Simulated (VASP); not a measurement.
# MgBe2S3 (P-4m2) in VASP: a series of runs

The runs below take MgBe2S3 through relaxation of cell and atoms, with PBE.

Program: VASP 6.6.1. These are calculated values, not measurements. Logs are shortened: lines on timing, memory, paths and dates and some standing lists are left out, and cuts for length are marked.

## Step 1: The cell of the first run

It takes space group P-4m2 (No. 115, tetragonal). Conventional cell: a = 3.571 Å, b = 3.571 Å, c = 7.866 Å, α = 90.00°, β = 90.00°, γ = 90.00°. Mg (site symmetry -4m2) has 4 S at 2.52 Å and 4 Be at 2.73 Å within 3.3 Å. Be (site symmetry 2mm) has 7 S at 2.69 to 2.82 Å and 2 Mg at 2.73 Å and 4 Be at 3.57 Å within 3.6 Å. S (site symmetry -4m2) has 4 Mg at 2.52 Å and 4 Be at 2.73 Å within 3.3 Å. S (site symmetry 2mm) has 5 Be at 2.69 to 2.82 Å and 10 S at 3.17 to 3.57 Å and 2 Mg at 3.47 Å within 3.6 Å.

The cell was built from a structure type or drawn by symmetry, and may not be a known phase.

## Step 2: Relaxation of cell and atoms, PBE

Input file INCAR:

```
PREC     = Accurate       # precision mode
ENCUT    = 600            # plane-wave cutoff, eV
EDIFF    = 1E-7           # SCF threshold, eV
ISMEAR   = 0              # smearing method
SIGMA    = 0.1            # smearing width, eV
LREAL    = F              # projectors in reciprocal space
LASPH    = T              # aspherical terms in the spheres
NELM     = 120            # most SCF steps
ALGO     = Normal         # electronic algorithm
ISIF     = 3              # what is computed and relaxed
LWAVE    = F              # write WAVECAR
LCHARG   = F              # write CHGCAR
GGA      = PE             # functional
IBRION   = 2              # ionic algorithm
NSW      = 90             # ionic steps
EDIFFG   = -0.04          # ionic threshold
GGA_COMPAT= F            
NELMIN   = 4
```

Input file KPOINTS:

```
Automatic mesh
0
Gamma
  6 6 2
```

Input file POSCAR:

```
MgBe2S3
1.0
    3.5705376600      0.0000000000      0.0000000000
    0.0000000000      3.5705376600      0.0000000000
    0.0000000000      0.0000000000      7.8659676500
Mg Be S
1 2 3
Direct
    0.0000000000      0.0000000000      0.0000000000
    0.0000000000      0.5000000000      0.7376120100
    0.5000000000      0.0000000000      0.2623879900
    0.5000000000      0.5000000000      0.0000000000
    0.0000000000      0.5000000000      0.3786259900
    0.5000000000      0.0000000000      0.6213740100
```

Potentials or basis: VASP PAW PBE potentials, release 64 (Mg_sv, Be, S).

On the command line:

```
cat potpaw_PBE.64/Mg_sv/POTCAR potpaw_PBE.64/Be/POTCAR potpaw_PBE.64/S/POTCAR > POTCAR
mpirun -np 1 vasp_std > vasp.out
```

OUTCAR:

```text
PREC = Accurate
   ENCUT = 600
   EDIFF = 1E-7
   ISMEAR = 0
   LREAL = F
   LASPH = T
   NELM = 120
   ISIF = 3
   GGA = PE
   IBRION = 2
   NSW = 90
   EDIFFG = -0.04
   NELMIN = 4

 ion  position               nearest neighbor table
   1  0.000  0.000  0.000-   4 2.52   4 2.52   4 2.52   4 2.52
   2  0.000  0.500  0.738-
   3  0.500  0.000  0.262-
   4  0.500  0.500  0.000-   1 2.52   1 2.52   1 2.52   1 2.52
   5  0.000  0.500  0.379-
   6  0.500  0.000  0.621-

  LATTYP: Found a simple tetragonal cell.
 ALAT       =     3.5705376600
 C/A-ratio  =     2.2030204969

  Lattice vectors:

 A1 = (   3.5705376600,   0.0000000000,   0.0000000000)
 A2 = (   0.0000000000,   3.5705376600,   0.0000000000)
 A3 = (   0.0000000000,   0.0000000000,   7.8659676500)

Analysis of symmetry for initial positions (statically):
=====================================================================
 Subroutine PRICEL returns:
 Original cell was already a primitive cell.

 Routine SETGRP: Setting up the symmetry group for a
 simple tetragonal supercell.

 Subroutine GETGRP returns: Found  8 space group operations
 (whereof  8 operations were pure point group operations)
 out of a pool of 16 trial point group operations.

The static configuration has the point symmetry D_2d.

Analysis of symmetry for dynamics (positions and initial velocities):
=====================================================================
 Subroutine PRICEL returns:
 Original cell was already a primitive cell.

 Routine SETGRP: Setting up the symmetry group for a
 simple tetragonal supercell.

 Subroutine GETGRP returns: Found  8 space group operations
 (whereof  8 operations were pure point group operations)
 out of a pool of 16 trial point group operations.

The dynamic configuration has the point symmetry D_2d.

 Subroutine INISYM returns: Found  8 space group operations
 (whereof  8 operations are pure point group operations),
 and found     1 'primitive' translations

----------------------------------------------------------------------------------------

                                     Primitive cell

  volume of cell :     100.2812

  direct lattice vectors                    reciprocal lattice vectors
     3.570537660  0.000000000  0.000000000     0.280069865  0.000000000  0.000000000
     0.000000000  3.570537660  0.000000000     0.000000000  0.280069865  0.000000000
     0.000000000  0.000000000  7.865967650     0.000000000  0.000000000  0.127129941

  length of vectors
     3.570537660  3.570537660  7.865967650     0.280069865  0.280069865  0.127129941

  position of ions in fractional coordinates (direct lattice)
     0.000000000  0.000000000  0.000000000
     0.000000000  0.500000000  0.737612010
     0.500000000  0.000000000  0.262387990
     0.500000000  0.500000000  0.000000000
     0.000000000  0.500000000  0.378625990
     0.500000000  0.000000000  0.621374010

  ion indices of the primitive-cell ions
   primitive index   ion index
                 1           1
                 2           2
                 3           3
                 4           4
                 5           5
                 6           6

----------------------------------------------------------------------------------------

 KPOINTS: Automatic mesh

Automatic generation of k-mesh.
 Grid dimensions read from file:
 generate k-points for:    6    6    2

 Generating k-lattice:

  Cartesian coordinates                     Fractional coordinates (reciprocal lattice)
     0.046678311  0.000000000  0.000000000     0.166666667  0.000000000  0.000000000
     0.000000000  0.046678311  0.000000000     0.000000000  0.166666667  0.000000000
     0.000000000  0.000000000  0.063564970     0.000000000  0.000000000  0.500000000

  Length of vectors
     0.046678311  0.046678311  0.063564970

  Shift w.r.t. Gamma in fractional coordinates (k-lattice)
     0.000000000  0.000000000  0.000000000

 Subroutine IBZKPT returns following result:
 ===========================================

 Found     20 irreducible k-points:

 Following reciprocal coordinates:
            Coordinates               Weight
  0.000000  0.000000  0.000000      1.000000
  0.166667  0.000000  0.000000      4.000000
  0.333333  0.000000  0.000000      4.000000
  0.500000  0.000000  0.000000      2.000000
  0.166667  0.166667  0.000000      4.000000
  0.333333  0.166667  0.000000      8.000000
[... 12 lines left out ...]
  0.500000  0.333333  0.500000      4.000000
  0.500000  0.500000  0.500000      1.000000
   k-points           NKPTS =     20   k-points in BZ     NKDIM =     20   number of bands    NBANDS=     20
   number of dos      NEDOS =    301   number of ions     NIONS =      6
   total plane-waves  NPLWV =  57600
   dimension x,y,z NGX =    30 NGY =   30 NGZ =   64
   dimension x,y,z NGXF=    60 NGYF=   60 NGZF=  128
   ions per type =               1   2   3
   NGX,Y,Z   is equivalent  to a cutoff of  13.97, 13.97, 13.53 a.u.
   NGXF,Y,Z  is equivalent  to a cutoff of  27.94, 27.94, 27.05 a.u.
 SYSTEM =  unknown system
   PREC   = accura    normal or accurate (medium, high low for compatibility)
   ISTART =      0    job   : 0-new  1-cont  2-samecut
   ICHARG =      2    charge: 1-file 2-atom 10-const
   ISPIN  =      1    spin polarized calculation?
   LNONCOLLINEAR =      F non collinear calculations
   LSORBIT =      F    spin-orbit coupling
   LASPH  =      T    aspherical Exc in radial PAW
   ENCUT  =  600.0 eV  44.10 Ry    6.64 a.u.   7.13  7.13 15.71*2*pi/ulx,y,z
   NELM   =    120;   NELMIN=  4; NELMDL= -5     # of ELM steps
   EDIFF  = 0.1E-06   stopping-criterion for ELM
   LREAL  =      F    real-space projection
   EDIFFG = -.4E-01   stopping-criterion for IOM
   NSW    =     90    number of steps for IOM
   IBRION =      2    ionic relax: 0-MD 1-quasi-New 2-CG
   NFREE  =      1    steps in history (QN), initial steepest desc. (CG)
   ISIF   =      3    stress and relaxation
   ISYM   =      2    0-nonsym 1-usesym 2-fastsym
   POTIM  = 0.5000    time-step for ionic-motion
   TEBEG  =    0.0;   TEEND  =   0.0 temperature during run
   PSTRESS=    0.0 pullay stress
   NELECT =      32.0000    total number of electrons
   NUPDOWN=      -1.0000    fix difference up-down
   EMIN   =  10.00;   EMAX   =-10.00  energy-range for DOS
   EFERMI =   0.00;   METHOD = LEGACY
   ISMEAR =     0;   SIGMA  =   0.10  broadening in eV -4-tet -1-fermi 0-gaus
   EFERMI_NEDOS =   21; number of points for ismear=-14 and -15
   IALGO  =     38    algorithm
   IMIX   =      4    mixing-type and parameters
     AMIX     =   0.40;   BMIX     =  1.00
     AMIX_MAG =   1.60;   BMIX_MAG =  1.00
  volume/ion in A,a.u.               =      16.71       112.79
  Fermi-wavevector in a.u.,A,eV,Ry     =   1.118712  2.114059 17.027921  1.251517
  Thomas-Fermi vector in A             =   2.255345
   LORBIT       =      0    0 simple, 1 ext, 2 COOP (PROOUT), +10 PAW based schemes
   GGA     = PE    functional components
   LHFCALC =     F    Hartree Fock is set to
   AEXX    =    0.0000 exact exchange contribution
   IVDW    =     0    specifies the selected vdW correction
   LEPSILON=     F    determine dielectric tensor
   LRPA    =     F    only Hartree local field effects (RPA)
 conjugate gradient relaxation of ions
 non-spin polarized calculation
 Gauss-broadening in eV      SIGMA  =   0.10
  energy-cutoff  :      600.00
  volume of cell :      100.28
 maximum number of plane-waves:      3367
 NGX is ok and might be reduce to    30
   NGX = 15   NGY = 15   NGZ = 31

--------------------------------------- Ionic step        1  -------------------------------------------

 number of electron      32.0000014 magnetization

 Free energy of the ion-electron system (eV)
  ---------------------------------------------------
  ext. energy  EPLUGINS =         0.00000000
  ---------------------------------------------------
  free energy    TOTEN  =       -20.54204826 eV

  energy without entropy =      -20.52914222  energy(sigma->0) =      -20.53559524

------------------------ aborting loop because EDIFF is reached ----------------------------------------

  FORCE on cell =-STRESS in cart. coord.  units (eV):
  Direction    XX          YY          ZZ          XY          YZ          ZX
  --------------------------------------------------------------------------------------
  -------------------------------------------------------------------------------------
  Total       -6.1050243     -6.1050243     -3.6474497      0.0000000     -0.0000000      0.0000000
  in kB      -97.5390647    -97.5390647    -58.2747610      0.0000000     -0.0000000      0.0000000
  external PRESSURE =     -84.4509635 kB  Pullay stress =       0.0000000 kB
[... 101 lines left out ...]
  FREE ENERGIE OF THE ION-ELECTRON SYSTEM (eV)
  ---------------------------------------------------
  free  energy   TOTEN  =       -22.1982133148 eV

  energy  without entropy=      -22.1937356085  energy(sigma->0) =      -22.19597446

 E-fermi :   5.8814     XC(G=0): -10.1148

 val. band max:        5.8710833457   @ k =   0.5000   0.3333   0.5000
 cond. band min:       5.8872254667   @ k =   0.1667   0.0000   0.0000
 fundamental gap:      0.0161421210
 Fermi energy:         5.8813829348

 k-point     1 :       0.0000    0.0000    0.0000
  band No.  band energies     occupation
      1     -69.8966      2.00000
      2     -36.7222      2.00000
      3     -36.6314      2.00000
      4     -36.6314      2.00000
      5      -8.9349      2.00000
      6      -7.7505      2.00000
[... 449 lines left out ...]
     19       7.5067      0.00000
     20       9.3707      0.00000

 E-fermi :   4.2281     XC(G=0):  -9.2736

 val. band max:        3.7821103085   @ k =   0.5000   0.0000   0.0000
 cond. band min:       4.6531810137   @ k =   0.5000   0.5000   0.5000
 fundamental gap:      0.8710707052
 Fermi energy:         4.2281451061

 k-point     1 :       0.0000    0.0000    0.0000
  band No.  band energies     occupation
      1     -70.7757      2.00000
      2     -37.6155      2.00000
      3     -37.5105      2.00000
      4     -37.5105      2.00000
      5     -10.6217      2.00000
      6      -9.0671      2.00000
[... 449 lines left out ...]
     19       6.6939      0.00000
     20       7.9898      0.00000

[... ionic steps 4 to 12 ...]

--------------------------------------- Ionic step       13  -------------------------------------------

 number of electron      32.0000017 magnetization

------------------------ aborting loop because EDIFF is reached ----------------------------------------
[... 75 lines left out ...]
--------------------------------------- Ionic step       15  -------------------------------------------

 number of electron      31.9999995 magnetization

 Free energy of the ion-electron system (eV)
  ---------------------------------------------------
  ext. energy  EPLUGINS =         0.00000000
  ---------------------------------------------------
  free energy    TOTEN  =       -25.22812556 eV

  energy without entropy =      -25.22812556  energy(sigma->0) =      -25.22812556

 E-fermi :   3.9098     XC(G=0):  -9.1060

 val. band max:        3.4452250535   @ k =   0.5000   0.0000   0.0000
 cond. band min:       4.4285694219   @ k =   0.5000   0.5000   0.5000
 fundamental gap:      0.9833443684
 Fermi energy:         3.9097564720

 k-point     1 :       0.0000    0.0000    0.0000
  band No.  band energies     occupation
      1     -71.1559      2.00000
      2     -37.9943      2.00000
      3     -37.8956      2.00000
      4     -37.8956      2.00000
      5     -10.8098      2.00000
      6      -9.2284      2.00000
[... 482 lines left out ...]
  FREE ENERGIE OF THE ION-ELECTRON SYSTEM (eV)
  ---------------------------------------------------
  free  energy   TOTEN  =       -25.2281255617 eV

  energy  without entropy=      -25.2281255617  energy(sigma->0) =      -25.22812556

 reached required accuracy - stopping structural energy minimisation
```

Wall time 7.4 min (1 thread of Intel Xeon Platinum 8559C (Emerald Rapids), shared host); peak memory 0.25 GiB.

Results:

```yaml
Free_energy: -25.2281 eV
Relaxed_volume: 17.58 Å³/atom
Relaxed_cell: a = 3.350 Å, b = 3.350 Å, c = 9.397 Å, α = 90.00°, β = 90.00°, γ = 90.00°
Space_group_after_relaxing_to_0.1_Å: P-4m2 (No. 115)
Pressure_after_relaxing: 0.0 GPa
Largest_force_after_relaxing: 0.036 eV/Å
Band_gap_on_the_k_mesh: 0.98 eV (least direct gap 1.13 eV)
```

Forces in eV/Å, atoms in the order of the input:
```
Mg   0.000  0.000  0.000
Be   0.000  0.000  0.036
Be   0.000  0.000 -0.036
S    0.000  0.000  0.000
S    0.000  0.000 -0.026
S    0.000  0.000  0.026
```

Stress tensor (GPa, compression positive):
```
-0.20  0.00  0.00
 0.00 -0.20  0.00
 0.00  0.00  0.25
```

Final structure:
```
Mg Be S
1.0
     3.35020    0.00000    0.00000
     0.00000    3.35020    0.00000
     0.00000    0.00000    9.39657
Mg Be S
1 2 3
Direct
  0.00000 0.00000 0.00000
  0.00000 0.50000 0.58535
  0.50000 0.00000 0.41465
  0.50000 0.50000 0.00000
  0.00000 0.50000 0.36701
  0.50000 0.00000 0.63299
```

Caveat: the cutoff is under 1.25 times the usual one of these potentials, so pressure, stress and relaxed cells hold a basis-set (Pulay) error; a cell axis changed by over 15 % at a fixed basis, so the end point is rough.

## Step 3: Relaxation of cell and atoms, PBE

Changes to INCAR since step 2:

```diff
@@ -1,3 +1,3 @@
 PREC     = Accurate       # precision mode
-ENCUT    = 600            # plane-wave cutoff, eV
+ENCUT    = 750            # plane-wave cutoff, eV
 EDIFF    = 1E-7           # SCF threshold, eV
```

KPOINTS is that of step 2.

POSCAR is that of step 2.

Potentials or basis: VASP PAW PBE potentials, release 64 (Mg_sv, Be, S).

On the command line:

```
cat potpaw_PBE.64/Mg_sv/POTCAR potpaw_PBE.64/Be/POTCAR potpaw_PBE.64/S/POTCAR > POTCAR
mpirun -np 1 vasp_std > vasp.out
```

Wall time 9.8 min (1 thread of Intel Xeon 6975P-C (Granite Rapids), shared host); peak memory 0.29 GiB.

Results (log left out):

```yaml
Free_energy: -25.2985 eV
Relaxed_volume: 18.53 Å³/atom
Relaxed_cell: a = 3.344 Å, b = 3.344 Å, c = 9.939 Å, α = 90.00°, β = 90.00°, γ = 90.00°
Space_group_after_relaxing_to_0.1_Å: P-4m2 (No. 115)
Energy_gained_by_relaxing: 795.1 meV/atom
Ionic_steps: 16
Pressure_after_relaxing: 0.2 GPa
Largest_force_after_relaxing: 0.034 eV/Å
Band_gap_on_the_k_mesh: 1.01 eV (least direct gap 1.13 eV)
```

Forces in eV/Å, atoms in the order of the input:
```
Mg   0.000  0.000  0.000
Be   0.000  0.000 -0.034
Be   0.000  0.000  0.034
S    0.000  0.000  0.000
S    0.000  0.000 -0.013
S    0.000  0.000  0.013
```

Stress tensor (GPa, compression positive):
```
0.11 0.00 0.00
0.00 0.11 0.00
0.00 0.00 0.31
```

Step by step:
| step | energy change (eV) | largest force (eV/Å) | pressure (GPa) | volume (Å³) |
| --- | --- | --- | --- | --- |
| 1 | 0.0000 | 2.4450 | -8.53 | 100.28 |
| 2 | -1.3455 | 2.2861 | -0.59 | 87.90 |
| 3 | -1.6443 | 1.9913 | 9.48 | 80.08 |
| 4 | -2.4693 | 1.4292 | 5.83 | 83.81 |
| 5 | -2.9073 | 1.8054 | 1.32 | 89.13 |
| 6 | -3.6003 | 1.5357 | -0.56 | 93.16 |
| 7 | -4.4696 | 0.9615 | -0.90 | 100.10 |
| 8 | -2.2401 | 8.4444 | 15.33 | 113.80 |
| 9 | -4.6766 | 0.2859 | 0.91 | 101.68 |
| 10 | -4.7021 | 0.1078 | 1.55 | 102.80 |
| 11 | -4.7035 | 0.2834 | 1.94 | 103.40 |
| 12 | -4.7015 | 0.7116 | -2.52 | 111.39 |
| 13 | -4.7356 | 0.2922 | -0.40 | 107.22 |
| 14 | -4.7546 | 0.2338 | 0.15 | 108.25 |
| 15 | -4.7592 | 0.1929 | 0.55 | 108.94 |
| 16 | -4.7705 | 0.0343 | 0.18 | 111.17 |

Final structure:
```
Mg Be S
1.0
     3.34442    0.00000    0.00000
     0.00000    3.34442    0.00000
     0.00000    0.00000    9.93888
Mg Be S
1 2 3
Direct
  0.00000 0.00000 0.00000
  0.00000 0.50000 0.58111
  0.50000 0.00000 0.41889
  0.50000 0.50000 0.00000
  0.00000 0.50000 0.37349
  0.50000 0.00000 0.62651
```

Levels at points of the mesh, in eV from the valence-band top:
| k point | band 14 | band 15 | band 16 | band 17 | band 18 | band 19 |
| --- | --- | --- | --- | --- | --- | --- |
| (0.00, 0.00, 0.00) | -0.91 | -0.38 | -0.38 | 2.57 | 2.61 | 4.00 |
| (0.50, 0.00, 0.00) | -0.74 | -0.73 | 0.00 | 3.16 | 3.84 | 4.16 |
| (0.50, 0.50, 0.00) | -2.88 | -2.88 | -0.08 | 1.05 | 1.05 | 2.80 |
| (0.00, 0.00, 0.50) | -0.92 | -0.37 | -0.37 | 2.51 | 2.82 | 3.79 |
| (0.50, 0.00, 0.50) | -0.74 | -0.73 | 0.00 | 3.57 | 3.76 | 4.20 |
| (0.50, 0.50, 0.50) | -2.86 | -2.86 | -0.12 | 1.01 | 1.01 | 2.93 |

Caveat: a cell axis changed by over 15 % at a fixed basis, so the end point is rough.

Refining the calculation:

There is a fault in the input of one of the VASP runs behind these results (MgBe2S3, PBE, 6×6×2 mesh, Mg_sv). ENCUT = 600 eV leaves little margin over the default cutoff (ENMAX) of the Mg_sv potential. An incomplete basis shows most in the stress, where it acts as a false pressure (Pulay stress), and so also in a relaxed cell. The usual choice for stresses is about 1.3 times the largest ENMAX.

So the calculation was run again with this line in the INCAR, and nothing else changed:

```
ENCUT = 650
```

|  | first run | second run |
| --- | --- | --- |
| relaxed volume per atom (Å³) | 17.58 | 17.96 |
| relaxed length of the first cell vector (Å) | 3.350 | 3.346 |
| relaxed length of the third cell vector (Å) | 9.397 | 9.628 |
| gap on the k mesh (eV) | 0.98 | 0.99 |

With the change the relaxed volume per atom grows by 0.38 Å³ (2.2 %). As far as this setting goes, the second run's values are the better ones. But the second run ends far from its input cell, whose plane waves it kept, so it should be relaxed again from there. The other settings and the input cell are as before, and weren't tested.

Both runs used VASP 6.6.1, the later one in a build with local bug fixes that don't change this comparison. The second took 6.9 min on one core of an Intel Xeon 6975P-C, on a shared host.
